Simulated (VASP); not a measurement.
# GW-BSE spectrum of Bi2Se3, part 2 of 3

Wanted: the lowest vertical excitons of Bi2Se3 and its absorption. The cell has space group R-3m, a computed entry that need not be the common form of this compound. The start is a computed cell from the Materials Project.

VASP 6.6.1, plane waves and PAW; the level of theory is named at each step.

So far. Step 2 (Ground state): The cell has a gap of 0.436 eV on mesh and path. Spin-orbit coupling is left out, which can shift or reorder these edges. Forces of up to 0.083 eV/Å remain in these settings. Step 3 (Empty bands): WAVECAR now holds 352 bands for 52 electrons. Its independent-particle dielectric tensor has xx, yy, zz = 21.9, 21.9, 23.9 on this mesh.

### 4. G0W0

This step: G0W0 on PBE; plane waves and PAW (Bi_d_GW, Se_GW) (VASP 6.6.1).

One pass of GW corrects the levels to first order, with G and W from the starting orbitals. LWAVE keeps the quasiparticle levels in WAVECAR, and the W files hold the screened interaction for the next step.

File INCAR:

```
SYSTEM = Bi2Se3
PREC = Accurate
ENCUT = 300
ISMEAR = 0
SIGMA = 0.01
LREAL = .FALSE.
GGA = PE
NBANDS = 352
ALGO = EVGW0
NELMGW = 1
ENCUTGW = 100
NOMEGA = 48
PRECFOCK = Fast
NBANDSGW = 40
LWAVE = .TRUE.
LCHARG = .FALSE.
```

File POSCAR:

```
Bi2Se3
1.0
    2.0956832629      1.2099432960      9.9762290674
   -2.0956832629      1.2099432960      9.9762290674
    0.0000000000     -2.4198865920      9.9762290674
Bi Se
2 3
Direct
    0.3984350000      0.3984350000      0.3984350000
    0.6015650000      0.6015650000      0.6015650000
    0.0000000000      0.0000000000      0.0000000000
    0.2157150000      0.2157150000      0.2157150000
    0.7842850000      0.7842850000      0.7842850000
```

File KPOINTS:

```
Automatic mesh
0
Gamma
4 4 4
0 0 0
```

The projector-augmented-wave data sets are Bi_d_GW and Se_GW (PBE family, release 64).

On the command line:

```bash
> mpirun -np 8 vasp_std
```

The log of the run:

```text
[banner, memory and clock lines left out]
running    8 mpi-ranks, on    1 nodes
 distrk:  each k-point on    8 cores,    1 groups
 distr:  one band on    1 cores,    8 groups

 POSCAR found type information on POSCAR BiSe
 POSCAR found :  2 types and       5 ions
 [... a notice as in an earlier step ...]

|                                                                             |
|           W    W    AA    RRRRR   N    N  II  N    N   GGGG   !!!           |
|           W    W   A  A   R    R  NN   N  II  NN   N  G    G  !!!           |
|           W    W  A    A  R    R  N N  N  II  N N  N  G       !!!           |
|           W WW W  AAAAAA  RRRRR   N  N N  II  N  N N  G  GGG   !            |
|           WW  WW  A    A  R   R   N   NN  II  N   NN  G    G                |
|           W    W  A    A  R    R  N    N  II  N    N   GGGG   !!!           |
|                                                                             |
|     The default for ENCUTGWSOFT is different in this version of VASP.       |
|     please manually set ENCUTGWSOFT =100 in the INCAR file.                 |
|                                                                             |

 LDA part: xc-table for (Slater+PW92), standard interpolation
 found WAVECAR, reading the header
 POSCAR, INCAR and KPOINTS ok, starting setup
 FFT: planning ... GRIDC
 FFT: planning ... GRID_SOFT
 FFT: planning ... GRID
 reading WAVECAR
 the WAVECAR file was read successfully
 initial charge from wavefunction
 available memory per node:     90.27 GB, setting MAXMEM to     92431

 The Fermi energy was updated, please check that it is located mid-gap
 values below the HOMO (VB) or above the LUMO (CB) will cause erroneous energies
 E-fermi :   2.6875

 calculate exact exchange contribution
 the WAVEDER file was read successfully
|                                                                             |
|           W    W    AA    RRRRR   N    N  II  N    N   GGGG   !!!           |
|           W    W   A  A   R    R  NN   N  II  NN   N  G    G  !!!           |
|           W    W  A    A  R    R  N N  N  II  N N  N  G       !!!           |
|           W WW W  AAAAAA  RRRRR   N  N N  II  N  N N  G  GGG   !            |
|           WW  WW  A    A  R   R   N   NN  II  N   NN  G    G                |
|           W    W  A    A  R    R  N    N  II  N    N   GGGG   !!!           |
|                                                                             |
|     Automatic setting of frequency mesh for GW failed. Frequency mesh       |
|     properly not suitable for determining QP energies. Consider             |
|     increasing number of kpoints.                                           |
|                                                                             |

energies w=
    0.000    0.000    2.162    0.000    4.316    0.000    6.454    0.000
    8.571    0.000   10.659    0.000   12.716    0.000   14.740    0.000
   16.727    0.000   18.680    0.000   20.599    0.000   22.487    0.000
   24.346    0.000   26.182    0.000   27.999    0.000   29.802    0.000
   31.597    0.000   33.389    0.000   35.186    0.000   36.994    0.000
   38.822    0.000   40.677    0.000   42.568    0.000   44.505    0.000
   46.499    0.000   48.562    0.000   50.709    0.000   52.954    0.000
   55.316    0.000   57.817    0.000   60.481    0.000   63.338    0.000
   66.425    0.000   69.785    0.000   73.473    0.000   77.554    0.000
   82.116    0.000   87.265    0.000   93.144    0.000   99.941    0.000
  107.912    0.000  117.409    0.000  128.938    0.000  143.248    0.000
  161.490    0.000  185.543    0.000  218.676    0.000  267.145    0.000
 responsefunction array rank=     360
 LDA part: xc-table for (Slater+PW92), standard interpolation

 min. memory requirement per mpi rank    426.7 MB, per node   3413.5 MB

 allocating   6 responsefunctions rank=   360
 shmem allocating  48 responsefunctions rank=   360
 response function shared by NCSHMEM nodes    1
 Doing            6  frequencies on each core in blocks of           48
NQ=   1    0.0000    0.0000    0.0000,
|.........|.........|.........|.........|.........|.........|.........|.........
 performed       1451000 updates of chi_q(r,r)
[... 44 lines left out ...]
 total number of BLAS operations      26381.96 Gflops
NQ=  13    0.5000    0.5000    0.5000,
|.........|.........|.........|.........|.........|.........|.........|.........
 performed      28909000 updates of chi_q(r,r)
 total number of BLAS operations      27771.63 Gflops
 resolving degeneracies of screened two electron integrals

 calculate QP shifts <psi_nk| G(iteration)W_0 |psi_nk>: iteration 1
 writing wavefunctions
 entering main loop
```

Run time: 41 min. Hardware: 8 MPI ranks of AMD EPYC 7R43, shared host; peak memory 3.5 GiB; 5.5 h of CPU time.

From OUTCAR (step 4):

```text
The static configuration has the point symmetry D_3d.

 Found     13 irreducible k-points:

   k-points           NKPTS =     13   k-points in BZ     NKDIM =     64   number of bands    NBANDS=    352

   NELECT =      52.0000    total number of electrons

 E-fermi :   2.6875

 QP shifts <psi_nk| G(iteration)W_0 |psi_nk>: iteration 1
 for sc-GW calculations column KS-energies equals QP-energies in previous step
 and V_xc(KS)=  KS-energies - (<T + V_ion + V_H > + <T+V_H+V_ion>^1  + <V_x>^1)
 k-point   1 :       0.0000    0.0000    0.0000
  band No.  KS-energies  QP-energies   sigma(KS)   V_xc(KS)     V^pw_x(r,r')   Z            occupation Imag(sigma)
    ...
     23       1.0084       0.1415     -12.8265     -11.7661     -14.1436       0.8175       2.0000       0.6201
     24       1.5308       0.7258     -12.8354     -11.8452     -14.0795       0.8130       2.0000       0.5707
     25       1.5308       0.7258     -12.8354     -11.8452     -14.0795       0.8130       2.0000       0.5707
     26       2.4696       1.9469     -12.7406     -12.0994     -13.1374       0.8153       2.0000       0.3647
     27       2.9054       3.3435      -9.7009     -10.2241      -7.2614       0.8371       0.0000      -0.3992
     28       4.1446       4.7335     -10.2097     -10.9160      -7.5286       0.8338       0.0000      -0.4936
     29       4.1446       4.7335     -10.2097     -10.9160      -7.5286       0.8338       0.0000      -0.4936
     30       4.7434       5.3840      -9.9796     -10.7470      -7.0007       0.8348       0.0000      -0.5765
    ...

 k-point   2 :       0.2500   -0.0000    0.0000
  band No.  KS-energies  QP-energies   sigma(KS)   V_xc(KS)     V^pw_x(r,r')   Z            occupation Imag(sigma)
    ...
     23       1.0070       0.2431     -12.0881     -11.1607     -12.9934       0.8236       2.0000       0.5300
     24       1.4698       0.7165     -12.6854     -11.7610     -13.7516       0.8149       2.0000       0.5414
     25       1.5140       0.7044     -12.8507     -11.8544     -14.1220       0.8126       2.0000       0.5820
     26       2.0958       1.4508     -12.8075     -12.0176     -13.5570       0.8165       2.0000       0.4621
     27       3.8225       4.3549      -9.9116     -10.5498      -7.2753       0.8342       0.0000      -0.4689
     28       4.6277       5.2662     -10.3816     -11.1488      -7.6236       0.8323       0.0000      -0.5199
     29       4.8151       5.4900     -10.4711     -11.2817      -7.6821       0.8326       0.0000      -0.5416
     30       5.3803       6.1139     -10.3771     -11.2578      -7.3509       0.8330       0.0000      -0.6151
    ...

 k-point   3 :       0.5000   -0.0000    0.0000
  band No.  KS-energies  QP-energies   sigma(KS)   V_xc(KS)     V^pw_x(r,r')   Z            occupation Imag(sigma)
    ...
     23      -0.0026      -1.0482     -12.1253     -10.8569     -13.6345       0.8243       2.0000       0.7462
     24       0.8251      -0.0902     -12.2003     -11.0825     -13.5110       0.8188       2.0000       0.6416
     25       1.4675       0.6485     -12.8116     -11.8047     -14.0664       0.8133       2.0000       0.5778
     26       1.9669       1.3226     -12.6472     -11.8588     -13.3129       0.8172       2.0000       0.4420
     27       3.5781       4.0706      -9.7712     -10.3616      -7.2253       0.8342       0.0000      -0.4407
     28       4.7070       5.3362     -10.2475     -11.0034      -7.5282       0.8324       0.0000      -0.5180
     29       5.5481       6.3126     -10.6235     -11.5431      -7.6830       0.8313       0.0000      -0.6077
     30       5.6335       6.3316      -9.7275     -10.5637      -6.5457       0.8349       0.0000      -0.6547
    ...

[... 7 parts as in an earlier step ...]

[... 5 further parts left out ...]
```

Numbers from this step:

```yaml
quasiparticle_gap_on_the_mesh: 1.397 eV
smallest_direct_quasiparticle_gap_on_the_mesh: 1.397 eV
gap_of_the_starting_orbitals_on_the_mesh: 0.4358 eV
```

GW takes the gap from 0.436 to 1.397 eV. Spin-orbit coupling is left out. The value holds for 352 bands, ENCUTGW = 100 eV and this mesh, and isn't shown to be converged in them. VASP warns that the automatic setting of its frequency mesh failed and advises more k points, so the value is in doubt.

### 5. BSE, Tamm-Dancoff

This step: BSE on G0W0 on PBE; plane waves and PAW (Bi_d_GW, Se_GW) (VASP 6.6.1).

The Bethe-Salpeter equation adds the screened attraction of electron and hole to the quasiparticle pairs; ANTIRES = 0 leaves out the coupling to antiresonant pairs.

File INCAR:

```
SYSTEM = Bi2Se3
PREC = Accurate
ENCUT = 300
ISMEAR = 0
SIGMA = 0.01
LREAL = .FALSE.
GGA = PE
NBANDS = 352
ALGO = BSE
NBANDSO = 5
NBANDSV = 4
OMEGAMAX = 25
NEDOS = 1000
CSHIFT = 0.1
PRECFOCK = Fast
LWAVE = .FALSE.
LCHARG = .FALSE.
ENCUTGW = 100
ANTIRES = 0
```

POSCAR is that of step 4.

KPOINTS is that of step 4.

On the command line:

```bash
> mpirun -np 8 vasp_std
```

The log of the run:

```text
[banner, memory and clock lines left out]
running    8 mpi-ranks, on    1 nodes
 distrk:  each k-point on    8 cores,    1 groups
 distr:  one band on    1 cores,    8 groups

 POSCAR found type information on POSCAR BiSe
 POSCAR found :  2 types and       5 ions
|                                                                             |
|           W    W    AA    RRRRR   N    N  II  N    N   GGGG   !!!           |
|           W    W   A  A   R    R  NN   N  II  NN   N  G    G  !!!           |
|           W    W  A    A  R    R  N N  N  II  N N  N  G       !!!           |
|           W WW W  AAAAAA  RRRRR   N  N N  II  N  N N  G  GGG   !            |
|           WW  WW  A    A  R   R   N   NN  II  N   NN  G    G                |
|           W    W  A    A  R    R  N    N  II  N    N   GGGG   !!!           |
|                                                                             |
|     For optimal performance we recommend to set                             |
|       NCORE = 2 up to number-of-cores-per-socket                            |
|     NCORE specifies how many cores store one orbital (NPAR=cpu/NCORE).      |
|     This setting can greatly improve the performance of VASP for DFT.       |
|     The default, NCORE=1 might be grossly inefficient on modern             |
|     multi-core architectures or massively parallel machines. Do your [...]  |
|     Unfortunately you need to use the default for GW and RPA                |
|     calculations (for HF NCORE is supported but not extensively tested      |
|     yet).                                                                   |
|                                                                             |

|                                                                             |
|           W    W    AA    RRRRR   N    N  II  N    N   GGGG   !!!           |
|           W    W   A  A   R    R  NN   N  II  NN   N  G    G  !!!           |
|           W    W  A    A  R    R  N N  N  II  N N  N  G       !!!           |
|           W WW W  AAAAAA  RRRRR   N  N N  II  N  N N  G  GGG   !            |
|           WW  WW  A    A  R   R   N   NN  II  N   NN  G    G                |
|           W    W  A    A  R    R  N    N  II  N    N   GGGG   !!!           |
|                                                                             |
|     The default for ENCUTGWSOFT is different in this version of VASP.       |
|     please manually set ENCUTGWSOFT =100 in the INCAR file.                 |
|                                                                             |

 LDA part: xc-table for (Slater+PW92), standard interpolation
 found WAVECAR, reading the header
 POSCAR, INCAR and KPOINTS ok, starting setup
 FFT: planning ... GRIDC
 FFT: planning ... GRID_SOFT
 FFT: planning ... GRID
 reading WAVECAR
 the WAVECAR file was read successfully
 initial charge from wavefunction
 available memory per node:     80.56 GB, setting MAXMEM to     82493

 The Fermi energy was updated, please check that it is located mid-gap
 values below the HOMO (VB) or above the LUMO (CB) will cause erroneous energies
 E-fermi :   2.6452

 the WAVEDER file was read successfully
 responsefunction array rank=     360

 min. memory requirement per mpi rank    226.4 MB, per node   1811.3 MB

 Doing            0  frequencies on each core in blocks of            0
 Found all WFULLXXXX.tmp files
 reading now WFULL0001.tmp
 reading now WFULL0002.tmp
 reading now WFULL0003.tmp
 reading now WFULL0004.tmp
 reading now WFULL0005.tmp
 reading now WFULL0006.tmp
 reading now WFULL0007.tmp
 reading now WFULL0008.tmp
 reading now WFULL0009.tmp
 reading now WFULL0010.tmp
 reading now WFULL0011.tmp
 reading now WFULL0012.tmp
 reading now WFULL0013.tmp
 parallelization over k-points
 Using distributed matrix
 Using distributed eigensolver
 allocating two-electron 4 orbital integral table    5    4    5    4
 BSE setting up matrix
 available memory per node:     80.36 GB, setting MAXMEM to     82285
 Calculate matrix elements of the BSE Hamiltonian:
 Workload is divided into blocks of two-electron 4 orbital integrals computed in
  parallel.
 Each block/integral has dimensions  of (   5,   4,   5,   4) orbitals
 Total number of blocks/integrals:                 2080
 Number of spins:                                     1
 Number of kpoints:                                  64
 Spin channel:                                        1
  Number of blocks of unoccupied bands:               1
  Number of blocks of occupied bands:                 1
 Number of rows/columns of blocks:                   64

                                                        Time (sec)
               Integrals                 Ranks       Real         CPU
  [         1 -        512/      2080]     8         5.98        0.00
  [       513 -       1024/      2080]     8        11.54        0.00
  [      1025 -       1536/      2080]     8        16.95        0.00
  [      1537 -       2048/      2080]     8        22.28        0.00
  [      2049 -       2080/      2080]     8        22.93        0.00

 BSE redistributing all elements
 BSE diagonalizing matrix PDSYEVX_ZHEEVX_DESC
 BSE calculating oscillator strength
```

The job ended after 31 s (8 MPI ranks; peak memory 3.2 GiB).

Parts of OUTCAR (step 5):

```text
   NELECT =      52.0000    total number of electrons

 E-fermi :   2.6452

[... 8 parts as in an earlier step ...]

[... 2 further parts left out ...]
```

Numbers from this step:

```yaml
lowest_excitation: 1.242 eV
```

The imaginary dielectric function has structure finer than the step of the table below, so its rows give means over 0.5 eV, whole bins alone (the curve runs from 0 to 25 eV). Peaks (eV: height): xx 2.30: 34.5, 3.05: 64.9, 3.38: 45.3; zz 4.43: 16.2, 9.46: 84.2.

From 5 filled and 4 empty bands alone, without any pair above OMEGAMAX = 25 eV, so strength is missing wherever others contribute; lines are broadened by CSHIFT, which also makes the tail under the first line. Imaginary dielectric function against photon energy; means over each step:

| photon energy (eV) | xx | zz |
| --- | --- | --- |
| 0.5 | 0.184 | 0.201 |
| 1.0 | 0.469 | 2.58 |
| 1.5 | 1.23 | 2.62 |
| 2.0 | 9.91 | 3.14 |
| 2.5 | 23.0 | 7.24 |
| 3.0 | 38.1 | 5.83 |
| 3.5 | 32.2 | 6.69 |
| 4.0 | 12.1 | 10.9 |
| 4.5 | 8.26 | 11.7 |
| 5.0 | 3.32 | 5.53 |
| 5.5 | 2.06 | 5.05 |
| 6.0 | 1.38 | 4.43 |
| 6.5 | 0.728 | 3.27 |
| 7.0 | 0.731 | 4.59 |
| 7.5 | 0.237 | 3.39 |
| 8.0 | 0.123 | 1.01 |
| 8.5 | 0.0947 | 1.66 |
| 9.0 | 0.0607 | 7.10 |
| 9.5 | 0.0480 | 42.8 |
| 10.0 | 0.0392 | 3.43 |
| 10.5 | 0.0326 | 0.883 |
| 11.0 | 0.0275 | 0.412 |
| 11.5 | 0.0235 | 0.241 |
| 12.0 | 0.0202 | 0.160 |
| 12.5 | 0.0176 | 0.114 |
| 13.0 | 0.0154 | 0.0857 |
| 13.5 | 0.0136 | 0.0669 |
| 14.0 | 0.0120 | 0.0537 |
| 14.5 | 0.0107 | 0.0441 |
| 15.0 | 0.00957 | 0.0368 |
| 15.5 | 0.00861 | 0.0312 |
| 16.0 | 0.00774 | 0.0268 |
| 16.5 | 0.00704 | 0.0232 |
| 17.0 | 0.00638 | 0.0203 |
| 17.5 | 0.00582 | 0.0179 |
| 18.0 | 0.00533 | 0.0159 |
| 18.5 | 0.00488 | 0.0141 |
| 19.0 | 0.00448 | 0.0127 |
| 19.5 | 0.00414 | 0.0114 |
| 20.0 | 0.00382 | 0.0104 |
| 20.5 | 0.00353 | 0.00941 |
| 21.0 | 0.00329 | 0.00857 |
| 21.5 | 0.00305 | 0.00787 |

Some of the lowest 40 states alone, with states under 2.5 meV apart joined, scaled to the strongest line shown. Exciton lines, with heights relative to the strongest:

| position (eV) | lines merged | oscillator strength |
| --- | --- | --- |
| 1.242 | 1 | 15 |
| 1.568 | 1 | 0.0 |
| 1.647 | 1 | 0.1 |
| 2.024 | 1 | 0.0 |
| 2.207 | 2 | 48 |
| 2.211 | 1 | 0.0 |
| 2.215 | 2 | 0.0 |
| 2.246 | 1 | 15 |
| 2.343 | 2 | 100 |
| 2.589 | 2 | 7.2 |
| 2.600 | 2 | 21 |
| 2.619 | 1 | 15 |
| 2.697 | 2 | 6.6 |
| 2.714 | 1 | 0.0 |
| 2.724 | 1 | 0.0 |
| 2.773 | 5 | 7.3 |
| 2.793 | 1 | 1.8 |
| 2.805 | 4 | 3.2 |
| 2.808 | 1 | 2.9 |
| 2.812 | 1 | 0.0 |
| 2.869 | 1 | 0.0 |
| 2.885 | 2 | 0.0 |
| 2.928 | 1 | 1.1 |
| 2.935 | 1 | 0.0 |

The lowest excitation lies at 1.242 eV, -154 meV against the direct gap of these orbitals, a distance that this coarse mesh makes far too large. Peak heights aren't converged with the mesh, least of all at the onset.

### Going back to the frequency grid

The log of the run of step 4 holds a warning that should have been acted on:

```text
|     Automatic setting of frequency mesh for GW failed. Frequency mesh       |
|     properly not suitable for determining QP energies. Consider             |
|     increasing number of kpoints.                                           |
```

The input set NOMEGA = 48 and nothing else about the grid, which reaches 267 eV with a spacing of 2.09 eV near 10 eV. Its first step, 2.16 eV, is too large beside a starting gap of 0.44 eV. The warning suggests more k points, but the grid itself can be refined on the same mesh. A coarse grid also brings a wide broadening, because the default CSHIFT goes as OMEGAMAX/NOMEGA, and that shifts the quasiparticle levels.

The cure is more frequencies, with the end of the grid's dense part (OMEGAMAX) set by hand. CSHIFT is fixed as well, or the broadening would change with every grid. After a fresh ground state and empty bands, the GW step runs with these changes:

```diff
-NOMEGA = 48
+NOMEGA = 384
+MAXMEM = 1400
+OMEGAMAX = 30
+CSHIFT = 0.2
```

MAXMEM only caps each rank's memory. Started by `mpirun -np 32 vasp_std`, it gives these band edges in OUTCAR:

```text
 k-point   1 :       0.0000    0.0000    0.0000
  band No.  KS-energies  QP-energies   sigma(KS)   V_xc(KS)     V^pw_x(r,r')   Z            occupation Imag(sigma)
    ...
     26       2.4696       2.2525     -12.3959     -12.0994     -13.1374       0.7323       2.0000       0.0293
     27       2.9054       2.9731     -10.1357     -10.2241      -7.2614       0.7645       0.0000      -0.0343
```

The series that tests it:

| run | NOMEGA | OMEGAMAX (eV) | CSHIFT (eV) | spacing near 10 eV (eV) | grid warning | gap (eV) | wall time |
| --- | --- | --- | --- | --- | --- | --- | --- |
| first run | 48 | default | default | 2.09 | yes | 1.397 | 41 min |
| the same again | 48 | default | default | 2.09 | yes | 1.397 | 8.7 min |
| test | 192 | 30 | 0.4 | 0.16 | no | 0.738 | 9.9 min |
| test | 192 | 30 | 0.2 | 0.16 | no | 0.721 | 11 min |
| rerun | 384 | 30 | 0.2 | 0.15 | no | 0.721 | 16 min |

Doubling the grid from 192 to 384 points moves the gap by under 1 meV, and the warning is gone. By the logs the larger grid is hardly any finer near 10 eV, so it doesn't test the spacing there. Halving the broadening from 0.4 to 0.2 eV moves it by 17 meV. Apart from that spacing, the rerun is converged in the frequency integration to about 0.02 eV. The first run was on 8 MPI ranks of AMD EPYC 7R43 (Zen 3), shared host. The new runs used another build of VASP 6.6.1, on 32 MPI ranks of AMD EPYC (Zen 5) in a virtual machine, shared host.

The Bethe-Salpeter steps read the quasiparticle levels and the screening, so they were run again on the new ones:

| step | lowest excitation, first (eV) | rerun (eV) | below the direct gap, first (eV) | below it, rerun (eV) | wall time |
| --- | --- | --- | --- | --- | --- |
| BSE, Tamm-Dancoff | 1.242 | 0.674 | 0.154 | 0.046 | 31 s → 15 s |

The quasiparticle gap on this mesh is 0.72 eV, not 1.40 eV: the first grid put it 0.68 eV (94 %) too high. The GW correction to the starting gap is +0.28 eV in place of +0.96 eV. Any other number above that rests on the quasiparticle levels is still that of the coarse grid. The reruns keep the bands, response cutoff and k mesh of the first, so they say nothing about convergence in those.

(Continued in part 3 of 3.)

[Lines on the potential files, build, host, timing and source positions are cut from VASP's logs without a mark.]

[Logs are printed without paths, hosts, clocks, repeated set-up lines and the standing remarks that a program may print on its own settings, such as how far it seeks lower states.]

[Hosts, paths, dates, database ids (printed as entryN), source tags and the programs' standing remarks are cut or masked in the printed files.]

[Pressures printed for these runs are not shown converged in the cutoff: they can be off by several GPa and have the wrong sign.]

[In band tables of VASP the shares of atoms and orbitals are scaled to a sum of 1 inside the atoms' spheres.]
